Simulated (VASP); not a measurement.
# GaN: GW quasiparticle gap, part 2 of 3

Aim: the quasiparticle gap of GaN, and what it costs to get it. The cell is of the zinc-blende type, one of the forms listed for this formula. The start is a computed cell from the Materials Project.

VASP 6.6.1, plane waves and PAW; the level of theory is named at each step.

So far, quasiparticle gap on the mesh (eV): step 3 (G0W0, ENCUTGW 100, bands in the sums 56) 2.82. Also gap on the k-mesh (eV): step 2 (empty bands) 1.72.

### Step 4. Empty bands

This step: PBE; plane waves and PAW (Ga_d_GW, N_GW) (VASP 6.6.1).

The empty bands are made again, for the run that follows.

INCAR reads:

```
SYSTEM = GaN
PREC = Accurate
ENCUT = 450
ISMEAR = 0
SIGMA = 0.01
LREAL = .FALSE.
GGA = PE
NBANDS = 88
ALGO = Exact
NELM = 1
LWAVE = .TRUE.
LCHARG = .FALSE.
LOPTICS = .TRUE.
NEDOS = 1000
CSHIFT = 0.1
```

POSCAR reads:

```
GaN
1.0
    0.0000000000      2.2535006075      2.2535006075
    2.2535006075      0.0000000000      2.2535006075
    2.2535006075      2.2535006075      0.0000000000
Ga N
1 1
Direct
    0.0000000000      0.0000000000      0.0000000000
    0.7500000000      0.7500000000      0.7500000000
```

KPOINTS reads:

```
Automatic mesh
0
Gamma
6 6 6
0 0 0
```

The projector-augmented-wave data sets are Ga_d_GW and N_GW (PBE family, release 64).

Started as:

```
$ mpirun -np 8 vasp_std
```

The log of the run:

```text
[banner, memory and clock lines left out]
running    8 mpi-ranks, on    1 nodes
[...]
[... a notice as in an earlier step ...]

 LDA part: xc-table for (Slater+PW92), standard interpolation
 found WAVECAR, reading the header
  number of bands has changed, file:    15 present:    88
  trying to continue reading WAVECAR, but it might fail
 POSCAR, INCAR and KPOINTS ok, starting setup
[...]
reading WAVECAR
 random initialization beyond band           15
 the WAVECAR file was read successfully
 initial charge from wavefunction
 entering main loop
       N       E                     dE             d eps       ncg     rms          rms(c)
[... 1 cycle as in an earlier step ...]
   1 F= -.12125237E+02 E0= -.12125237E+02  d E =-.614541E-32
 writing wavefunctions
 optical routines
 imaginary and real dielectric function
 recalculating local potential from charge density
 direction            1
 direction            2
 direction            3
```

The job ended after 2.6 s (8 MPI ranks of Intel Xeon 6975P-C (Granite Rapids), shared host; peak memory 0.91 GiB).

Parts of OUTCAR (step 4):

```text
  Total        0.4964145      0.4964145      0.4964145      0.0000000     -0.0000000     -0.0000000
  in kB       34.7497785     34.7497785     34.7497785      0.0000000     -0.0000000     -0.0000000
  external PRESSURE =      34.7497785 kB  Pullay stress =       0.0000000 kB

 POSITION                                       TOTAL-FORCE (eV/Angst)
 -----------------------------------------------------------------------------------
      0.00000      0.00000      0.00000        -0.000000     -0.000000     -0.000000
      3.38025      3.38025      3.38025         0.000000      0.000000      0.000000
 -----------------------------------------------------------------------------------
    total drift:                               -0.000016     -0.000016     -0.000016

[... 3 parts as in an earlier step ...]

[... 2 further parts left out ...]
[key lines of the parts left out:]
E-fermi :   5.1782
```

WAVECAR now holds 88 bands for 18 electrons.

### Step 5. G0W0, ENCUTGW 140, bands in the sums 88

This step: G0W0 on PBE; plane waves and PAW (Ga_d_GW, N_GW) (VASP 6.6.1).

ENCUTGW rises to 140 eV and the bands with it, to about the number of plane waves under that cutoff.

INCAR reads:

```
SYSTEM = GaN
PREC = Accurate
ENCUT = 450
ISMEAR = 0
SIGMA = 0.01
LREAL = .FALSE.
GGA = PE
NBANDS = 88
ALGO = EVGW0
NELMGW = 1
ENCUTGW = 140
NOMEGA = 48
PRECFOCK = Fast
NBANDSGW = 24
LWAVE = .FALSE.
LCHARG = .FALSE.
```

POSCAR is that of step 4.

KPOINTS is that of step 4.

Started as:

```
$ mpirun -np 8 vasp_std
```

The log of the run:

```text
[banner, memory and clock lines left out]
running    8 mpi-ranks, on    1 nodes
[...]
[... a notice as in an earlier step ...]

|                                                                             |
|           W    W    AA    RRRRR   N    N  II  N    N   GGGG   !!!           |
|           W    W   A  A   R    R  NN   N  II  NN   N  G    G  !!!           |
|           W    W  A    A  R    R  N N  N  II  N N  N  G       !!!           |
|           W WW W  AAAAAA  RRRRR   N  N N  II  N  N N  G  GGG   !            |
|           WW  WW  A    A  R   R   N   NN  II  N   NN  G    G                |
|           W    W  A    A  R    R  N    N  II  N    N   GGGG   !!!           |
|                                                                             |
|     The default for ENCUTGWSOFT is different in this version of VASP.       |
|     please manually set ENCUTGWSOFT =140 in the INCAR file.                 |
|                                                                             |

[...]
total number of BLAS operations        490.25 Gflops
NQ=  12   -0.3333    0.3333    0.0000,
|.........|.........|.........|.........|.........|.........|.........|.........
 performed       9458000 updates of chi_q(r,r)
 total number of BLAS operations        546.65 Gflops
NQ=  13    0.5000    0.5000    0.0000,
|.........|.........|.........|.........|.........|.........|.........|.........
 performed       9959000 updates of chi_q(r,r)
 total number of BLAS operations        580.60 Gflops
NQ=  14    0.5000    0.3333    0.1667,
|.........|.........|.........|.........|.........|.........|.........|.........
 performed      11110000 updates of chi_q(r,r)
 total number of BLAS operations        648.76 Gflops
NQ=  15   -0.3333    0.3333    0.1667,
|.........|.........|.........|.........|.........|.........|.........|.........
 performed      12194000 updates of chi_q(r,r)
 total number of BLAS operations        715.94 Gflops
NQ=  16   -0.3333    0.5000    0.1667,
|.........|.........|.........|.........|.........|.........|.........|.........
 performed      13088000 updates of chi_q(r,r)
 total number of BLAS operations        776.49 Gflops
 resolving degeneracies of screened two electron integrals

 calculate QP shifts <psi_nk| G(iteration)W_0 |psi_nk>: iteration 1
 entering main loop
[key lines of the parts left out:]
E-fermi :   5.9591
```

Elapsed: 46 s, on 8 MPI ranks; peak memory 1.5 GiB; 5.9 min of CPU time.

From OUTCAR (step 5):

```text
 QP shifts <psi_nk| G(iteration)W_0 |psi_nk>: iteration 1
 for sc-GW calculations column KS-energies equals QP-energies in previous step
 and V_xc(KS)=  KS-energies - (<T + V_ion + V_H > + <T+V_H+V_ion>^1  + <V_x>^1)
 k-point   1 :       0.0000    0.0000    0.0000
  band No.  KS-energies  QP-energies   sigma(KS)   V_xc(KS)     V^pw_x(r,r')   Z            occupation Imag(sigma)
    ...
      6      -8.0769     -11.1327     -25.9707     -21.8074     -35.1863       0.7340       2.0000       0.1919
      7       5.0978       4.5836     -18.4039     -17.7320     -21.3412       0.7652       2.0000       0.0918
      8       5.0978       4.5836     -18.4039     -17.7320     -21.3412       0.7652       2.0000       0.0918
      9       5.0978       4.5836     -18.4039     -17.7320     -21.3412       0.7652       2.0000       0.0918
     10       6.8203       7.4435     -12.5789     -13.3584      -9.0917       0.7995       0.0000      -0.0663
     11      15.3897      16.1112     -10.5203     -11.4287      -5.3700       0.7943       0.0000      -0.1410
     12      15.3897      16.1112     -10.5203     -11.4287      -5.3700       0.7943       0.0000      -0.1410
     13      15.3897      16.1112     -10.5203     -11.4287      -5.3700       0.7943       0.0000      -0.1410
    ...

[... 1 part as in an earlier step ...]

[... 2 further parts left out ...]
[key lines of the parts left out:]
E-fermi :   5.9591
```

The gap is now 2.860 eV, +42 meV against the GW run before. Spin-orbit coupling is left out.

### Step 6. Empty bands

This step: PBE; plane waves and PAW (Ga_d_GW, N_GW) (VASP 6.6.1).

The empty bands are made again, for the run that follows.

INCAR reads:

```
SYSTEM = GaN
PREC = Accurate
ENCUT = 450
ISMEAR = 0
SIGMA = 0.01
LREAL = .FALSE.
GGA = PE
NBANDS = 128
ALGO = Exact
NELM = 1
LWAVE = .TRUE.
LCHARG = .FALSE.
LOPTICS = .TRUE.
NEDOS = 1000
CSHIFT = 0.1
```

POSCAR is that of step 5.

KPOINTS is that of step 5.

Started as:

```
$ mpirun -np 8 vasp_std
```

The log of the run:

```text
[banner, memory and clock lines left out]
running    8 mpi-ranks, on    1 nodes
[...]
[... a notice as in an earlier step ...]

 LDA part: xc-table for (Slater+PW92), standard interpolation
 found WAVECAR, reading the header
  number of bands has changed, file:    15 present:   128
  trying to continue reading WAVECAR, but it might fail
 POSCAR, INCAR and KPOINTS ok, starting setup
[...]
reading WAVECAR
 random initialization beyond band           15
 the WAVECAR file was read successfully
 initial charge from wavefunction
 entering main loop
       N       E                     dE             d eps       ncg     rms          rms(c)
DIA:   1    -0.121252374664E+02   -0.12125E+02    0.00000E+00     0   0.000E+00
   1 F= -.12125237E+02 E0= -.12125237E+02  d E =-.424536-113
 writing wavefunctions
 optical routines
 imaginary and real dielectric function
 recalculating local potential from charge density
 direction            1
 direction            2
 direction            3
```

Elapsed: 2.8 s, on 8 MPI ranks; peak memory 0.94 GiB; 17 s of CPU time.

From OUTCAR (step 6):

```text
  Total        0.4964145      0.4964145      0.4964145     -0.0000000      0.0000000     -0.0000000
  in kB       34.7497780     34.7497780     34.7497780     -0.0000000      0.0000000     -0.0000000
  external PRESSURE =      34.7497780 kB  Pullay stress =       0.0000000 kB

  FREE ENERGIE OF THE ION-ELECTRON SYSTEM (eV)
  ---------------------------------------------------
  free  energy   TOTEN  =       -12.1252374664 eV

  energy  without entropy=      -12.1252374664  energy(sigma->0) =      -12.12523747

[... 2 parts as in an earlier step ...]

[... 2 further parts left out ...]
[key lines of the parts left out:]
E-fermi :   5.2564
```

WAVECAR now holds 128 bands for 18 electrons.

### Step 7. G0W0, ENCUTGW 180, bands in the sums 128

This step: G0W0 on PBE; plane waves and PAW (Ga_d_GW, N_GW) (VASP 6.6.1).

ENCUTGW rises to 180 eV and the bands with it, to about the number of plane waves under that cutoff.

INCAR reads:

```
SYSTEM = GaN
PREC = Accurate
ENCUT = 450
ISMEAR = 0
SIGMA = 0.01
LREAL = .FALSE.
GGA = PE
NBANDS = 128
ALGO = EVGW0
NELMGW = 1
ENCUTGW = 180
NOMEGA = 48
PRECFOCK = Fast
NBANDSGW = 24
LWAVE = .FALSE.
LCHARG = .FALSE.
```

POSCAR is that of step 6.

KPOINTS is that of step 6.

Started as:

```
$ mpirun -np 8 vasp_std
```

The log of the run:

```text
[banner, memory and clock lines left out]
running    8 mpi-ranks, on    1 nodes
[...]
[... a notice as in an earlier step ...]

|                                                                             |
|           W    W    AA    RRRRR   N    N  II  N    N   GGGG   !!!           |
|           W    W   A  A   R    R  NN   N  II  NN   N  G    G  !!!           |
|           W    W  A    A  R    R  N N  N  II  N N  N  G       !!!           |
|           W WW W  AAAAAA  RRRRR   N  N N  II  N  N N  G  GGG   !            |
|           WW  WW  A    A  R   R   N   NN  II  N   NN  G    G                |
|           W    W  A    A  R    R  N    N  II  N    N   GGGG   !!!           |
|                                                                             |
|     The default for ENCUTGWSOFT is different in this version of VASP.       |
|     please manually set ENCUTGWSOFT =180 in the INCAR file.                 |
|                                                                             |

[...]
total number of BLAS operations       1662.52 Gflops
NQ=  12   -0.3333    0.3333    0.0000,
|.........|.........|.........|.........|.........|.........|.........|.........
 performed      13951000 updates of chi_q(r,r)
 total number of BLAS operations       1818.57 Gflops
NQ=  13    0.5000    0.5000    0.0000,
|.........|.........|.........|.........|.........|.........|.........|.........
 performed      14696000 updates of chi_q(r,r)
 total number of BLAS operations       1898.80 Gflops
NQ=  14    0.5000    0.3333    0.1667,
|.........|.........|.........|.........|.........|.........|.........|.........
 performed      16387000 updates of chi_q(r,r)
 total number of BLAS operations       2106.87 Gflops
NQ=  15   -0.3333    0.3333    0.1667,
|.........|.........|.........|.........|.........|.........|.........|.........
 performed      17980000 updates of chi_q(r,r)
 total number of BLAS operations       2296.57 Gflops
NQ=  16   -0.3333    0.5000    0.1667,
|.........|.........|.........|.........|.........|.........|.........|.........
 performed      19296000 updates of chi_q(r,r)
 total number of BLAS operations       2458.53 Gflops
 resolving degeneracies of screened two electron integrals

 calculate QP shifts <psi_nk| G(iteration)W_0 |psi_nk>: iteration 1
 entering main loop
[key lines of the parts left out:]
E-fermi :   5.9591
```

Elapsed: 65 s, on 8 MPI ranks; peak memory 1.7 GiB.

From OUTCAR (step 7):

```text
 QP shifts <psi_nk| G(iteration)W_0 |psi_nk>: iteration 1
 for sc-GW calculations column KS-energies equals QP-energies in previous step
 and V_xc(KS)=  KS-energies - (<T + V_ion + V_H > + <T+V_H+V_ion>^1  + <V_x>^1)
 k-point   1 :       0.0000    0.0000    0.0000
  band No.  KS-energies  QP-energies   sigma(KS)   V_xc(KS)     V^pw_x(r,r')   Z            occupation Imag(sigma)
    ...
      6      -8.0769     -10.9700     -25.7553     -21.8074     -35.1863       0.7328       2.0000       0.1897
      7       5.0978       4.4636     -18.5626     -17.7320     -21.3412       0.7635       2.0000       0.0993
      8       5.0978       4.4636     -18.5626     -17.7320     -21.3412       0.7635       2.0000       0.0993
      9       5.0978       4.4636     -18.5626     -17.7320     -21.3412       0.7635       2.0000       0.0993
     10       6.8203       7.3467     -12.6993     -13.3584      -9.0917       0.7986       0.0000      -0.0601
     11      15.3897      16.0391     -10.6111     -11.4287      -5.3700       0.7943       0.0000      -0.1186
     12      15.3897      16.0391     -10.6111     -11.4287      -5.3700       0.7943       0.0000      -0.1186
     13      15.3897      16.0391     -10.6111     -11.4287      -5.3700       0.7943       0.0000      -0.1186
    ...

[... 1 part as in an earlier step ...]

[... 2 further parts left out ...]
[key lines of the parts left out:]
E-fermi :   5.9591
```

The gap is now 2.883 eV, +23 meV against the GW run before. Spin-orbit coupling is left out.

### Step 8. Empty bands

This step: PBE; plane waves and PAW (Ga_d_GW, N_GW) (VASP 6.6.1).

The empty bands are made again, for the run that follows.

INCAR reads:

```
SYSTEM = GaN
PREC = Accurate
ENCUT = 450
ISMEAR = 0
SIGMA = 0.01
LREAL = .FALSE.
GGA = PE
NBANDS = 176
ALGO = Exact
NELM = 1
LWAVE = .TRUE.
LCHARG = .FALSE.
LOPTICS = .TRUE.
NEDOS = 1000
CSHIFT = 0.1
```

POSCAR is that of step 7.

KPOINTS is that of step 7.

Started as:

```
$ mpirun -np 8 vasp_std
```

The log of the run:

```text
[banner, memory and clock lines left out]
running    8 mpi-ranks, on    1 nodes
[...]
[... a notice as in an earlier step ...]

 LDA part: xc-table for (Slater+PW92), standard interpolation
 found WAVECAR, reading the header
  number of bands has changed, file:    15 present:   176
  trying to continue reading WAVECAR, but it might fail
 POSCAR, INCAR and KPOINTS ok, starting setup
[...]
reading WAVECAR
 random initialization beyond band           15
 the WAVECAR file was read successfully
 initial charge from wavefunction
 entering main loop
       N       E                     dE             d eps       ncg     rms          rms(c)
DIA:   1    -0.121252374668E+02   -0.12125E+02    0.00000E+00     0   0.000E+00
   1 F= -.12125237E+02 E0= -.12125237E+02  d E =-.230993E-11
 writing wavefunctions
 optical routines
 imaginary and real dielectric function
 recalculating local potential from charge density
 direction            1
 direction            2
 direction            3
```

It took 2.4 s on 8 MPI ranks; peak memory 0.95 GiB; 13 s of CPU time.

OUTCAR, selected parts (step 8):

```text
  Total        0.4964145      0.4964145      0.4964145     -0.0000000      0.0000000     -0.0000000
  in kB       34.7497785     34.7497785     34.7497785     -0.0000000      0.0000000     -0.0000000
  external PRESSURE =      34.7497785 kB  Pullay stress =       0.0000000 kB

 POSITION                                       TOTAL-FORCE (eV/Angst)
 -----------------------------------------------------------------------------------
      0.00000      0.00000      0.00000         0.000000     -0.000000     -0.000000
      3.38025      3.38025      3.38025        -0.000000      0.000000      0.000000
 -----------------------------------------------------------------------------------
    total drift:                               -0.000016     -0.000016     -0.000016

  FREE ENERGIE OF THE ION-ELECTRON SYSTEM (eV)
  ---------------------------------------------------
  free  energy   TOTEN  =       -12.1252374668 eV

  energy  without entropy=      -12.1252374668  energy(sigma->0) =      -12.12523747

[... 1 part as in an earlier step ...]

[... 2 further parts left out ...]
[key lines of the parts left out:]
E-fermi :   5.1394
```

WAVECAR now holds 176 bands for 18 electrons.

### Correction: the frequency grid was too coarse

The frequency grid of the run of step 7 drew no warning, which doesn't mean that it is fine enough. The input set NOMEGA = 48 and nothing else about the grid, which reaches 215 eV with a spacing of 0.63 eV near 10 eV. Unless CSHIFT is set, fewer frequencies also mean a wider broadening of the response, and a wide broadening shifts the quasiparticle levels.

The cure is more frequencies, with the end of the grid's dense part (OMEGAMAX) set by hand. CSHIFT is fixed as well, or the broadening would change with every grid. After a fresh ground state and empty bands, the GW step runs with these changes:

```diff
-NOMEGA = 48
+NOMEGA = 384
+MAXMEM = 1400
+OMEGAMAX = 30
+CSHIFT = 0.2
```

MAXMEM only caps each rank's memory. Started by `mpirun -np 8 vasp_std`, it gives these band edges in OUTCAR:

```text
 k-point   1 :       0.0000    0.0000    0.0000
  band No.  KS-energies  QP-energies   sigma(KS)   V_xc(KS)     V^pw_x(r,r')   Z            occupation Imag(sigma)
    ...
      9       5.0978       4.4799     -18.5452     -17.7321     -21.3413       0.7600       2.0000       0.0122
     10       6.8203       7.3295     -12.7159     -13.3584      -9.0917       0.7924       0.0000      -0.0492
```

The series that tests it:

| run | NOMEGA | OMEGAMAX (eV) | CSHIFT (eV) | spacing near 10 eV (eV) | gap (eV) | wall time |
| --- | --- | --- | --- | --- | --- | --- |
| first run | 48 | default | default | 0.63 | 2.883 | 65 s |
| the same again | 48 | default | default | 0.63 | 2.883 | 2.5 min |
| test | 192 | 30 | 0.4 | 0.30 | 2.867 | 2.7 min |
| test | 192 | 30 | 0.2 | 0.30 | 2.849 | 2.7 min |
| rerun | 384 | 30 | 0.2 | 0.15 | 2.850 | 2.9 min |

Doubling the grid from 192 to 384 points moves the gap by under 1 meV. Halving the broadening from 0.4 to 0.2 eV moves it by 18 meV. The rerun is thus converged in the frequency integration to about 0.02 eV. The first run was on 8 MPI ranks of Intel Xeon 6975P-C (Granite Rapids), shared host. The new runs used another build of VASP 6.6.1, on 8 MPI ranks of AMD EPYC (Zen 4) in a virtual machine, shared host.

Each of these GW runs was repeated in this way:

| run | first gap (eV) | rerun (eV) | change (eV) | NOMEGA | last doubling (eV) | wall time, on various hosts |
| --- | --- | --- | --- | --- | --- | --- |
| G0W0 on PBE, 56 bands, ENCUTGW 100 eV | 2.818 | 2.790 | -0.027 | 48 → 384 | +0.001 | 37 s (8 ranks) → 67 s (8 ranks) |
| G0W0 on PBE, 88 bands, ENCUTGW 140 eV (step 5) | 2.860 | 2.831 | -0.029 | 48 → 384 | 0.000 | 46 s (8 ranks) → 79 s (8 ranks) |
| G0W0 on PBE, 128 bands, ENCUTGW 180 eV (step 7) | 2.883 | 2.850 | -0.034 | 48 → 384 | 0.000 | 65 s (8 ranks) → 2.9 min (8 ranks) |

The coarse grids put every gap about 0.03 eV too high. The reruns' values replace them. Differences between these gaps change by up to 0.006 eV. Any other number above that rests on the quasiparticle levels is still that of the coarse grid. Convergence in the bands, the response cutoff and the k mesh is a separate matter, which this test doesn't settle.

(Part 2 of 3 ends here.)

[Lines on the potential files, build, host, timing and source positions are cut from VASP's logs without a mark.]

[Logs are printed without paths, hosts, clocks, repeated set-up lines and the standing remarks that a program may print on its own settings, such as how far it seeks lower states.]

[Hosts, paths, dates, database ids (printed as entryN), source tags and the programs' standing remarks are cut or masked in the printed files.]

[Pressures printed for these runs are not shown converged in the cutoff: they can be off by several GPa and have the wrong sign.]
